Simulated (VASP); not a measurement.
# Mg8O9 (a cell with a defect): single point with PBE+D3(BJ)

The system is Mg8O9 (a cell with a defect).

```
CELL_PARAMETERS angstrom
0.00000 4.30300 4.30300
4.30300 0.00000 4.30300
4.30300 4.30300 0.00000
ATOMIC_POSITIONS crystal
Mg 0.01720 0.01744 0.99763
Mg 0.00413 0.00464 0.50458
Mg 0.01682 0.49650 0.99640
Mg 0.01722 0.49755 0.51749
Mg 0.49651 0.01653 0.99675
Mg 0.49686 0.01768 0.51770
Mg 0.50956 0.50951 0.00951
Mg 0.49651 0.49682 0.51644
O 0.25690 0.25711 0.25700
O 0.25681 0.25715 0.75712
O 0.25684 0.75708 0.25703
O 0.25692 0.75708 0.75702
O 0.75687 0.25709 0.25706
O 0.75701 0.25698 0.75700
O 0.70969 0.70909 0.20899
O 0.75690 0.75703 0.75711
O 0.80423 0.80503 0.30516
```

```json
{"Program": "VASP 6.6.1", "Task": "single point", "Functional": "PBE", "Dispersion": "D3(BJ)", "Potentials or basis": "VASP PAW PBE potentials, release 64 (Mg_sv, O)", "Cutoff": "520 eV", "k mesh": "3 × 3 × 3", "Occupations": "gaussian, width 0.05 eV", "Spin": "collinear spin", "Starting moments": "[0.0, 0.0, 0.0, 0.0, 0.0, 0.0, 0.0, 0.0, 0.0, 0.0, 0.0, 0.0, 0.0, 0.0, 0.0, 0.0, 1.0] μB"}
```

| Item | Value |
| --- | --- |
| Largest force | 0.214 eV/Å |
| Band gap on the k mesh | 3.42 eV |
| Net moment | 0.00 μB per cell |
| Valence electrons inside the program's atomic spheres | Mg 8.13, 8.11 (equal values listed once); O 5.06, 5.13, 5.08, 5.12 (equal values listed once) |
| Dispersion energy per atom | -0.274 eV |

Forces in eV/Å, atoms in the order of the input:
```
Mg  -0.009 -0.008  0.017
Mg   0.007  0.013  0.012
Mg  -0.015  0.008  0.006
Mg  -0.010  0.017 -0.008
Mg   0.006 -0.021  0.008
Mg   0.014 -0.005 -0.004
Mg  -0.004 -0.009 -0.008
Mg   0.006  0.009 -0.020
O    0.000  0.003 -0.001
O   -0.008  0.003  0.001
O    0.001  0.006  0.005
O    0.000  0.000  0.001
O    0.001 -0.001 -0.001
O    0.005 -0.002 -0.002
O   -0.118 -0.126 -0.126
O    0.001 -0.003  0.000
O    0.123  0.117  0.120
```

Levels at points of the mesh, in eV from the valence-band top:
Spin up:
```
           k point  band 65  band 66  band 67  band 68  band 69  band 70
(0.00, 0.00, 0.00)    -1.03    -0.89    -0.88     3.42     5.77     6.25
```
Spin down:
| k point | band 63 | band 64 | band 65 | band 66 | band 67 | band 68 | band 69 | band 70 | band 71 | band 72 |
| --- | --- | --- | --- | --- | --- | --- | --- | --- | --- | --- |
| (0.00, 0.00, 0.00) | -1.30 | -1.30 | -1.03 | -0.89 | -0.88 | 3.42 | 5.77 | 6.25 | 6.51 | 6.51 |

Wall time 6.7 min on 1 thread of Intel(R) Xeon(R) 6975P-C (Granite Rapids), on a shared host, peak memory 0.52 GiB.

Caveat: the k points lie up to 0.42 Å⁻¹ apart.

Follow-up:

There is a fault in the input of the VASP run above. ENCUT = 520 eV leaves little margin over the default cutoff (ENMAX) of the Mg_sv potential. An incomplete basis shows most in the stress, where it acts as a false pressure (Pulay stress), and so also in a relaxed cell. The usual choice for stresses is about 1.3 times the largest ENMAX.

The run was repeated with this line in the INCAR, and nothing else changed:

```
ENCUT = 650
```

|  | first run | second run |
| --- | --- | --- |
| pressure (GPa) | 2.45 | 3.75 |
| gap on the k mesh (eV) | 3.42 | 3.42 |
| largest force on an atom (eV/Å) | 0.214 | 0.183 |

With the change the pressure rises by 1.30 GPa and the largest force falls by 0.031 eV/Å. As far as this setting goes, the second run's values are the better ones. The other settings and the input cell are as before, and weren't tested.

Both runs used VASP 6.6.1, the later one in a build with local bug fixes that don't change this comparison. The second took 18 min on one core of an Intel Xeon Platinum 8375C, on a shared host.

The calculation was launched with:

```sh
cat potpaw_PBE.64/Mg_sv/POTCAR potpaw_PBE.64/O/POTCAR > POTCAR
mpirun -np 1 vasp_std > vasp.out
```
